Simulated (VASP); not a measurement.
Crystal: Si.

```
Si
1.0
     2.76918    0.00000    0.00000
    -1.38459    2.39818    0.00000
     0.00000    0.00000    9.04413
Si
4
Direct
  0.00000 0.00000 0.00000
  0.00000 0.00000 0.50000
  0.33333 0.66667 0.25000
  0.66667 0.33333 0.75000
```

This isn't the form of Si at room conditions, which is diamond.

* Program: VASP 6.6.1
* Task: relaxation of cell and atoms
* Functional: PBEsol
* Potentials or basis: VASP PAW PBE potentials, release 64 (Si)
* Cutoff: 600 eV
* k mesh: 13 × 13 × 4
* Occupations: fermi-dirac, width 0.1 eV
* Spin: no spin polarisation

At the start: pressure -5.4 GPa; volume 15.02 Å³/atom.

Problem. Where does the relaxation end?

Solution. Over 6 steps the energy falls by 17.9 meV/atom and the volume is 14.07 Å³/atom (-6.3 %); space group P6_3/mmc (No. 194, to 0.1 Å) before and after.

Step by step:
```csv
step,energy change (eV),largest force (eV/Å),pressure (GPa),volume (Å³)
1,0.0000,0.0000,-5.40,60.06
2,-0.0692,0.0000,0.77,55.77
3,-0.0701,0.0000,0.07,56.18
4,-0.0701,0.0000,-0.05,56.25
5,-0.0712,0.0000,-0.06,56.26
6,-0.0716,0.0000,-0.06,56.26
```

Final structure:
```xyz
4
Lattice="2.6963 0.0000 0.0000 -1.3481 2.3350 0.0000 0.0000 0.0000 8.9363" Properties=species:S:1:pos:R:3 pbc="T T T"
Si    0.0000    0.0000    0.0000
Si    0.0000    0.0000    4.4682
Si    0.0000    1.5567    2.2341
Si    1.3481    0.7783    6.7023
```

Caveat: the highest band isn't always empty, so the run may have too few bands; the PAW data sets were made with another functional, which shifts forces and pressure a little.

Cost: the PBEsol cell relaxation behind this (4 atoms in its input) took 2.7 min on one MPI rank of Intel Xeon Platinum 8259CL (Skylake/Cascade Lake). Launch command: `mpirun -np 1 vasp_std > vasp.out`. The host was shared with other jobs, which can slow a run.

Checking the settings:

The output of the VASP run above holds a warning:

```
Your highest band is occupied at some k-points! Unless you are
performing a calculation for an insulator or semiconductor, without
unoccupied bands, you have included TOO FEW BANDS!! Please increase
the parameter NBANDS in file INCAR to ensure that the highest band
is unoccupied at all k-points. It is always recommended to include
a few unoccupied bands to accelerate the convergence of
molecular-dynamics runs (even for insulators or semiconductors),
since the presence of unoccupied bands improves wavefunction
prediction and helps to suppress 'band-crossings'.
```

With 12 bands the highest one wasn't always empty. A run without an empty band can't tell whether further states should be occupied, and if they should, its results are off.

The run was repeated with this line in the INCAR, and nothing else changed:

```
NBANDS = 18
```

The warning no longer appears.

|  | first run | second run |
| --- | --- | --- |
| relaxed volume per atom (Å³) | 14.07 | 14.07 |
| relaxed length of the first cell vector (Å) | 2.696 | 2.696 |
| relaxed length of the third cell vector (Å) | 8.936 | 8.936 |

Here the values hardly move, which could only be known by checking.

Both runs used VASP 6.6.1, the later one in a build with local bug fixes. The second took 83 s on one core of an Intel Xeon 6975P-C, on a shared host.
